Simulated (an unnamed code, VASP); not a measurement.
# CO2 in two plane-wave programs, part 2 of 2

Wanted: the spread between two codes on one cell, functional and k mesh. The cell is taken from a series of runs on this material, whose earlier steps may have relaxed, scaled, displaced or heated it; both programs get it as it stands.

VASP 6.6.1 and the unnamed code.

So far: Starting point; VASP: G0W0 gap, PBE0 form with 5 % exact exchange.

### Step 3. The unnamed code: G0W0 gap, PBE0 form with 5 % exact exchange

Level of this step: the unnamed code beside VASP: G0W0 on Kohn-Sham DFT, plane waves, PBE0 form with 5 % exact exchange (unnamed code).

The unnamed code runs on its PAW soft_1 files.

The same cell, functional and mesh now go to the unnamed code, which takes its cutoff from its data sets.

The input, input.yaml:

```yaml
crystal:
  lattice:
    - [5.49707328, 0.0, 0.0]
    - [0.0, 5.49707328, 0.0]
    - [0.0, 0.0, 5.49707328]
  atoms:
    - { symbol: C, position: [0.0, 0.0, 0.0] }
    - { symbol: C, position: [0.5, 0.0, 0.5] }
    - { symbol: C, position: [0.5, 0.5, 0.0] }
    - { symbol: C, position: [0.0, 0.5, 0.5] }
    - { symbol: O, position: [0.12253698, 0.12253698, 0.12253698] }
    - { symbol: O, position: [0.37746302, 0.87746302, 0.62253698] }
    - { symbol: O, position: [0.62253698, 0.37746302, 0.87746302] }
    - { symbol: O, position: [0.87746302, 0.62253698, 0.37746302] }
    - { symbol: O, position: [0.87746302, 0.87746302, 0.87746302] }
    - { symbol: O, position: [0.62253698, 0.12253698, 0.37746302] }
    - { symbol: O, position: [0.37746302, 0.62253698, 0.12253698] }
    - { symbol: O, position: [0.12253698, 0.37746302, 0.62253698] }
kpoints:
  mp_grid: { grid: [2, 2, 2] }
hamiltonian:
  xc: { exchange: pbe, correlation: pbe, exx: { coeff: 0.05 } }
  pseudopotentials: { kind: paw, paw: { folder: soft_1 } }
scf:
  occupations: { method: fixed }
gw:
  n_empty_bands: 692
  ecut_chi: 150.0
  qp_bands: [v4, c4]
  qp_kpoints: band_edges
  screening: { model: contour_deformation }
```

The run is started by

```console
$ dft run input.yaml --threads 2 --pin off --max-ram 73728MiB --backend cuda --events-out ev --progress --plain --runs-dir out --devices 1 --max-vram 13GiB
```

Numbers of over 12 decimals in the logs are rounded to 6 here.

What it wrote:

```text
GPUs: using 1 of 1 available (devices: 1).
Engine: dft, x86_64-unknown-linux-gnu
Pseudopotentials: kind: paw
Pseudopotential: C, paw, valence charge 4, recommended cutoff 420 eV (normal), soft_1/C.paw
Pseudopotential: O, paw, valence charge 6, recommended cutoff 420 eV (normal), soft_1/O.paw
Functional definition: unnamed
  parameter a_1 = 0.05
  exchange = (1 - a_1)*pbe_x + a_1*exact_x
  correlation = pbe_c
davidson cushion auto → on  (no smearing: the cushion is to keep the highest requested band from converging to the state above it; pin scf.eigensolver.cushion to override)
device memory: the entry about to start is reckoned to put 1.7 GiB on a device that reports 49.5 GiB free (of which the cap on the GPU budget leaves the run 13.0 GiB)
GPU FFT provider: cuFFT
GPU libraries: cuBLAS 13.8.2, cuFFT 12.4.0, cuSOLVER 12.3.4
Crystal: 12 atoms, lattice volume = 166.110 Å³
Basis set: ecut = 420 eV, 3239 PW (Γ)
Bands: 44, of which v1, the nominal top of the filled ones, is band 32 counted from 1 (31 counted from 0)
Symmetry: 24 space group operations
Space group: Pa-3 (ITA 205), of the structure as read, at distance tolerance 5.5e-5 Å
k-points: 4 of 8
Non-local potential: C, projectors of the file, l = 0: 2, l = 1: 2, l = 2: 1
Non-local potential: O, projectors of the file, l = 0: 2, l = 1: 2, l = 2: 1
PAW form: soft (Blöchl's): semilocal exchange-correlation on the pseudo side does not see the compensation charge
PAW frozen core: C, regenerated for the run's functional, and the local potential with it (the file was generated under x = pbe(κ = 0.804, μ = 0.219515), c = pbe(β = 0.066725))
PAW frozen core: O, regenerated for the run's functional, and the local potential with it (the file was generated under x = pbe(κ = 0.804, μ = 0.219515), c = pbe(β = 0.066725))
PAW one-centre angular grid: C, 110 points (default); XC on 64 Gauss nodes
PAW one-centre angular grid: O, 110 points (default); XC on 64 Gauss nodes
Initial density: superposition of atomic densities (chi_scale 0.1, normalization cell, long waves kept (reshape's long-wave potential 0.02 eV rms))
Initial wavefunctions: pseudopotential atomic-orbital guess
GPU buffer pool allocated for 64000 grid points (all kernels)
GPU transforms: local potential and band sums: pruned to the plane-wave sphere, on 40×40×40
Functional: x = pbe(κ = 0.804, μ = 0.219515), c = pbe(β = 0.066725), warm-up for x = 0.95 pbe(κ = 0.804, μ = 0.219515) + 0.05 exact, c = pbe(β = 0.066725)
SCF iter   1: F=—  HF=-5542.950098 eV  |F-HF|=—  |Δ(HF+E_count)|=         —  Δρ=9.99e-2  dr2=1.20e1  ethr=1.00e-1  ⟨swp⟩=4.0  Hψ=596  notcnv=0
preconditioner: auto → none  [insulator: Δε(μ)=7.892 eV  Ē_g=16.629 eV  n_scr=32 (ndim 8)  ℏωp=23.0 eV  f_vac=0.064]
SCF iter   2: F=—  HF=-5539.962529 eV  |F-HF|=—  |Δ(HF+E_count)|=    2.99e0  Δρ=4.99e-2  dr2=2.05e0  ethr=1.88e-2  ⟨swp⟩=3.2  Hψ=492  notcnv=0
SCF iter   3: F=—  HF=-5539.556584 eV  |F-HF|=—  |Δ(HF+E_count)|=   4.06e-1  Δρ=1.99e-2  dr2=3.91e-1  ethr=3.20e-3  ⟨swp⟩=3.0  Hψ=430  notcnv=0
SCF iter   4: F=—  HF=-5539.529750 eV  |F-HF|=—  |Δ(HF+E_count)|=   2.68e-2  Δρ=8.85e-3  dr2=7.26e-2  ethr=6.11e-4  ⟨swp⟩=2.0  Hψ=388  notcnv=0
iter 5 solved again at ethr=6.38e-6 eV; its pass at ethr=1.13e-4 eV (dr2=4.08e-3 eV) is discarded
SCF iter   5: F=-5539.522578 eV  HF=-5539.524554 eV  |F-HF|=1.98e-3  |Δ(HF+E_count)|=   5.20e-3  Δρ=1.82e-3  dr2=3.96e-3  ethr=6.38e-6  ⟨swp⟩=3.5  Hψ=819  notcnv=0
SCF 1 stopped early in 5 iterations: F = -5539.522578 eV  dr2 = 3.96e-3
  greatest PAW one-centre occupation: 0.883 electrons in one spin orbital (limit 2), on the O atom at site 9 (counted from 0), in its partial waves of l = 0
device memory: the entry about to start is reckoned to put 2.4 GiB on a device that reports 48.6 GiB free (of which the cap on the GPU budget leaves the run 13.0 GiB)
GPU FFT provider: cuFFT
GPU libraries: cuBLAS 13.8.2, cuFFT 12.4.0, cuSOLVER 12.3.4
Initial density: handed on by an earlier stage of this run
Initial wavefunctions: those handed on with the density
GPU buffer pool allocated for 64000 grid points (all kernels)
GPU transforms: local potential and band sums: pruned to the plane-wave sphere, on 40×40×40
Functional: x = 0.95 pbe(κ = 0.804, μ = 0.219515) + 0.05 exact, c = pbe(β = 0.066725)
Exchange kernel: α = 0.0500, full range, Wigner–Seitz truncation, v(0) = 4142.5324 eV·Å³, q-mesh 2×2×2, nearest image of the exchange supercell L = 10.99 Å, pair-density grid 30×30×30, without the augmentation charges, whose exchange is taken in its separable form by FFT convolution over the k-point mesh (sized by the pseudopotential files, 40×40×40 at the most), smooth part of the exact exchange by density-matrix convolution in up to 845.6 MiB of GPU memory as planned if the GPU has room (build and FFT work areas not counted)
Frozen-core exchange: fock
[...]
SCF iter   2: F=—  HF=-5539.150308 eV  |F-HF|=—  |Δ(HF+E_count)|=   5.45e-3  Δρ=4.54e-4  dr2=2.10e-4  ethr=3.74e-5  ⟨swp⟩=3.0  Hψ=414  notcnv=0
SCF iter   3: F=—  HF=-5539.150638 eV  |F-HF|=—  |Δ(HF+E_count)|=   3.30e-4  Δρ=1.15e-4  dr2=1.06e-5  ethr=3.20e-7  ⟨swp⟩=4.0  Hψ=598  notcnv=0
SCF iter   4: F=—  HF=-5539.150637 eV  |F-HF|=—  |Δ(HF+E_count)|=   1.74e-6  Δρ=2.86e-5  dr2=6.13e-7  ethr=1.64e-8  ⟨swp⟩=3.0  Hψ=424  notcnv=0
[...]
SCF 3 converged in 2 iterations: F = -5539.150643 eV  dr2 = 2.74e-9
hybrid outer 2: dexx = +3.349e-9 eV, tail = 6.30e-9 eV, Δε = 5.68e-5 eV (about 8.22e-6 eV left of the loop's levels)
device memory: the entry about to start is reckoned to put 4.0 GiB on a device that reports 42.8 GiB free (of which the cap on the GPU budget leaves the run 13.0 GiB)
NSCF: frozen V_eff on 4 k-points
Exchange-term sweep: 0 of 4 (spin, k) points
Exchange-term sweep: 1 of 4 (spin, k) points
Exchange-term sweep: 2 of 4 (spin, k) points
Exchange-term sweep: 3 of 4 (spin, k) points
Exchange-term sweep: 4 of 4 (spin, k) points
G₀W₀ screening: q 1/4
[... further progress lines ...]
hybrid SCF converged: 2 outer / 7 inner (+5 warm-up), last move |dexx| = 3.35e-9 eV, tail = 6.30e-9 eV
Stability not checked: this state was not tested for a lower state beside it, because the functional holds exact exchange (a hybrid, or Hartree-Fock), whose exchange loop this test does not read (fock_operator; see scf.lower_state_search)
Free energy (F): -5539.150643 eV
Frozen-core exchange: fock
Harris-Foulkes:  -5539.150643 eV  (|F-HF|=3.10e-10)
Internal energy: -5539.150643 eV  (E = F + TS)
E sigma→0 (E₀):  -5539.150643 eV
Fermi energy:    -1.977555 eV
--- Per-component energies (eV) ---
  E_band       = -598.134643
  E_kinetic    = 1681.925526
  E_local      = -4593.951460  (includes V_loc(G=0)·N_el)
  E_nonlocal   = 517.437116
  E_hartree    = 1572.963877
  E_xc         = -710.812670
  E_vxc        = -896.976635  (∫ρ·V_xc dr)
  E_exx        = -42.832718  (= α·E_x^exact, valence–valence)
  E_paw        = -1694.155931  (= ΣΔE_a)
  E_vpaw       = -366.836960  (= ΣTr[D̂ρ^β])
  E_aug_tail   = 0.006165  (compensation charges beyond the density's cutoff)
  E_ewald      = -2269.675893
  E_core_change = -0.054655  (= ΣΔE_core)
  E_smearing   = -0.000000  (= −TS)
  E_closure    = -0.000000  (closes the sum)
  Σ components = -5539.150643   (vs F -5539.150643, Δ=9.09e-13)
--- Band table (eV) ---
  k-point 0: bands = [... 28 lower, -2.2068, -2.2068, -1.9776, -1.9776, 5.3962, 6.5380, 6.5380, 6.5380, ... 4 higher]
  k-point 1: bands = [... 28 lower, -2.3253, -2.3253, -2.0612, -2.0612, 6.4727, 6.4727, 6.7303, 6.7303, ... 4 higher]
  k-point 2: bands = [... 28 lower, -2.2933, -2.2933, -2.2933, -2.2933, 6.4707, 6.4707, 6.4707, 6.4707, ... 4 higher]
  k-point 3: bands = [... 28 lower, -2.3444, -2.3444, -2.3444, -2.3444, 6.4631, 6.4631, 6.4631, 6.4631, ... 4 higher]
  guard bands above this table: 4 of the run's 44 bands. The solve was not asked for them (output.publish_guard_bands: true or output.eigenvalues: true publishes all)
--- G₀W₀: contour deformation, 5 samples at zero and on the imaginary axis and 0 off it, 8 q-points, 692 empty bands' worth ---
  eigenvalues of the whole cell's RPA ε∞ on this k-mesh (on a slab, of 1 + 4πα/V) = 1.9080, 1.9080, 1.9080; static W/v taken at q = 0 is 0.524107
  bands read: the sum over 724 bands ends inside a degenerate multiplet in 1 slot, whose members it reads at an even weight; the widest, k=0: bands 724 to 726 (counted from 1) at 1/3 each
  gw.qp_kpoints: band_edges: 4 of 4 stored k-points solved, in 1 pass; an edge of the gap read off the rows below is read off those points alone
    ik  band        ε_KS         Σx   Σc(E_QP)       V_xc       Z   E_QP_lin       E_QP  E_QP is
     0    29     -2.2068   -25.8793     3.0981   -20.7312  0.8220    -4.2856    -4.2568  root
     0    30     -2.2068   -25.8793     3.0981   -20.7312  0.8220    -4.2856    -4.2568  root
     0    31     -1.9776   -26.2246     3.0733   -21.1493  0.8218    -4.0062    -3.9795  root
     0    32     -1.9776   -26.2246     3.0733   -21.1493  0.8218    -4.0062    -3.9795  root
     0    33      5.3962    -6.3793    -3.2340   -10.9741  0.8833     6.7654     6.7570  root
     0    34      6.5380   -10.8983    -3.3467   -16.9458  0.8460     9.2778     9.2388  root
     0    35      6.5380   -10.8983    -3.3467   -16.9458  0.8460     9.2778     9.2388  root
     0    36      6.5380   -10.8983    -3.3467   -16.9458  0.8460     9.2778     9.2388  root
     1    29     -2.3253   -25.7410     3.1188   -20.5508  0.8220    -4.4265    -4.3966  root
     1    30     -2.3253   -25.7410     3.1188   -20.5508  0.8220    -4.4265    -4.3966  root
     1    31     -2.0612   -26.1265     3.0860   -21.0236  0.8217    -4.1055    -4.0781  root
     1    32     -2.0612   -26.1265     3.0860   -21.0236  0.8217    -4.1055    -4.0781  root
     1    33      6.4727   -10.2142    -3.3885   -16.1905  0.8501     9.0958     9.0605  root
     1    34      6.4727   -10.2142    -3.3885   -16.1905  0.8501     9.0958     9.0605  root
     1    35      6.7303    -9.8583    -3.5005   -15.8910  0.8512     9.2975     9.2625  root
     1    36      6.7303    -9.8583    -3.5005   -15.8910  0.8512     9.2975     9.2625  root
     2    29     -2.2933   -25.7910     3.1184   -20.6092  0.8219    -4.3862    -4.3566  root
     2    30     -2.2933   -25.7910     3.1184   -20.6092  0.8219    -4.3862    -4.3566  root
     2    31     -2.2933   -25.7910     3.1184   -20.6092  0.8219    -4.3862    -4.3566  root
     2    32     -2.2933   -25.7910     3.1184   -20.6092  0.8219    -4.3862    -4.3566  root
     2    33      6.4707   -10.1084    -3.3771   -16.0368  0.8512     9.0560     9.0219  root
     2    34      6.4707   -10.1084    -3.3771   -16.0368  0.8512     9.0560     9.0219  root
     2    35      6.4707   -10.1084    -3.3771   -16.0368  0.8512     9.0560     9.0219  root
     2    36      6.4707   -10.1084    -3.3771   -16.0368  0.8512     9.0560     9.0219  root
     3    29     -2.3444   -25.6146     3.1068   -20.4290  0.8225    -4.4533    -4.4232  root
     3    30     -2.3444   -25.6146     3.1068   -20.4290  0.8225    -4.4533    -4.4232  root
     3    31     -2.3444   -25.6146     3.1068   -20.4290  0.8225    -4.4533    -4.4232  root
     3    32     -2.3444   -25.6146     3.1068   -20.4290  0.8225    -4.4533    -4.4232  root
     3    33      6.4631   -10.7887    -3.3298   -16.7978  0.8468     9.1803     9.1424  root
     3    34      6.4631   -10.7887    -3.3298   -16.7978  0.8468     9.1803     9.1424  root
     3    35      6.4631   -10.7887    -3.3298   -16.7978  0.8468     9.1803     9.1424  root
     3    36      6.4631   -10.7887    -3.3298   -16.7978  0.8468     9.1803     9.1424  root
```

Elapsed: 33 s, on 1 × NVIDIA H100 80GB HBM3 (shared by up to 6 runs) with 2 threads of AMD EPYC 7R13 (Zen 3), shared host; peak memory 1.6 GiB.

The column dr2 measures how far the density is from self-consistency, as an energy; F and HF (Harris–Foulkes) agree once it is small.

### Step 4. Comparison

Known differences besides the potentials themselves: exact exchange at q = 0 is treated differently, which shows on coarse meshes; VASP keeps PBE cores, the unnamed code makes them for the functional; fixed occupations in the unnamed code, narrow Gaussian smearing in VASP; the cutoff is 420 eV in the unnamed code and 440 eV in VASP; the unnamed code integrates over frequency by contour deformation, VASP on a grid of NOMEGA points; the unnamed code's G0W0 levels solve the quasiparticle equation, VASP's are linearised. Total energies have different zeros and are not compared.

Both answers:

```csv
quantity,unnamed code,VASP,difference
G0W0 gap on the mesh (eV),10.74,11.39,-0.65
Kohn-Sham gap under it (eV),7.37,9.42,-2.04
```

### Step 5. Outcome

```
difference in G0W0 gap on the mesh (G0W0 gap, PBE0 form with 5 % exact exchange) : -0.65 eV
```

In words: The difference in G0W0 gap on the mesh is -0.65 eV (G0W0 gap, PBE0 form with 5 % exact exchange). Part of the difference in the G0W0 gap can come from VASP's linearised levels. Such differences can come from data sets, numerical settings and the points named under the comparisons, not from the functional's error against experiment.

### Correction: the share of exact exchange, and the frequency grid

The input and log of the main run discussed here aren't shown above.

The two programs did not start from the same functional. The comparison was meant to have 5 % exact exchange, as the headings say and as the unnamed code was given, but the INCAR of VASP's G0W0 run has AEXX = 0.25. That is a valid input, so VASP had no reason to object, and the first comparison says nothing about the programs. The ground state, the empty bands and the GW step all have to be run again with the right share.

The frequency grid is coarse too. NOMEGA = 64 has to cover frequencies up to 193 eV, and near 10 eV its points are 0.49 eV apart. A coarse grid also brings a wide broadening, because the default CSHIFT goes as OMEGAMAX/NOMEGA, and that shifts the quasiparticle levels.

The rerun takes more frequencies, sets the end of the grid's dense part (OMEGAMAX), and fixes CSHIFT so that grid and broadening can be tested one at a time. After a fresh ground state and empty bands, the GW step runs with these changes:

```diff
-AEXX = 0.25
+AEXX = 0.05
-NBANDS = 724
+NBANDS = 725
-NOMEGA = 64
+NOMEGA = 384
+MAXMEM = 1400
+OMEGAMAX = 30
+CSHIFT = 0.2
```

MAXMEM only caps each rank's memory. NBANDS is rounded up to a multiple of the ranks. Started by `mpirun -np 29 vasp_std`, it gives these band edges in OUTCAR:

```text
 k-point   1 :       0.0000    0.0000    0.0000
  band No.  KS-energies  QP-energies   sigma(KS)   V_xc(KS)     V^pw_x(r,r')   Z            occupation Imag(sigma)
    ...
     32      -3.5935      -5.5292     -22.4201     -20.0672     -25.0835       0.8227       2.0000       0.0094
     33       3.7663       5.1746      -8.4918     -10.0888      -5.4693       0.8818       0.0000      -0.0263
```

One finer run alone wouldn't show convergence, so it is part of a series:

| run | NOMEGA | OMEGAMAX (eV) | CSHIFT (eV) | spacing near 10 eV (eV) | gap (eV) |
| --- | --- | --- | --- | --- | --- |
| first run | 64 | default | default | 0.49 | 11.388 |
| with AEXX mended | 64 | default | default | 0.52 | 10.694 |
| test | 192 | 30 | 0.4 | 0.30 | 10.702 |
| test | 192 | 30 | 0.2 | 0.30 | 10.709 |
| rerun | 384 | 30 | 0.2 | 0.15 | 10.704 |

Doubling the grid from 192 to 384 points moves the gap by 5 meV. Halving the broadening from 0.4 to 0.2 eV moves it by 7 meV. That leaves about 0.02 eV of doubt from the frequency integration. The first run was on 1 × NVIDIA H100 80GB HBM3 (shared with other runs) with 1 MPI rank × 3 threads of AMD EPYC 7R13 (Zen 3), shared host. The new runs used another build of VASP 6.6.1, on 29 MPI ranks of AMD EPYC (Zen 4) in a virtual machine, shared host.

The quasiparticle gap on this mesh is 10.70 eV, not 11.39 eV: the first set-up put it 0.68 eV (6 %) too high. Convergence in the bands, the response cutoff and the k mesh is a separate matter, which this test doesn't settle.

Beside the unnamed code, whose run is unchanged:

| quantity (eV) | unnamed code | VASP, first | VASP, rerun | difference, first | difference, rerun |
| --- | --- | --- | --- | --- | --- |
| G0W0 gap | 10.74 | 11.39 | 10.70 | -0.65 | +0.03 |
| starting gap | 7.37 | 9.42 | 7.36 | -2.04 | +0.01 |

The two programs' G0W0 gaps were 0.65 eV apart, and now are 0.03 eV apart. Most of the first difference came from VASP's set-up.

[Lines on the potential files, build, host, timing and source positions are cut from VASP's logs without a mark.]

[Logs are printed without paths, hosts, clocks, repeated set-up lines and the standing remarks that a program may print on its own settings, such as how far it seeks lower states.]

[Hosts, paths, dates, database ids (printed as entryN), source tags and the programs' standing remarks are cut or masked in the printed files.]
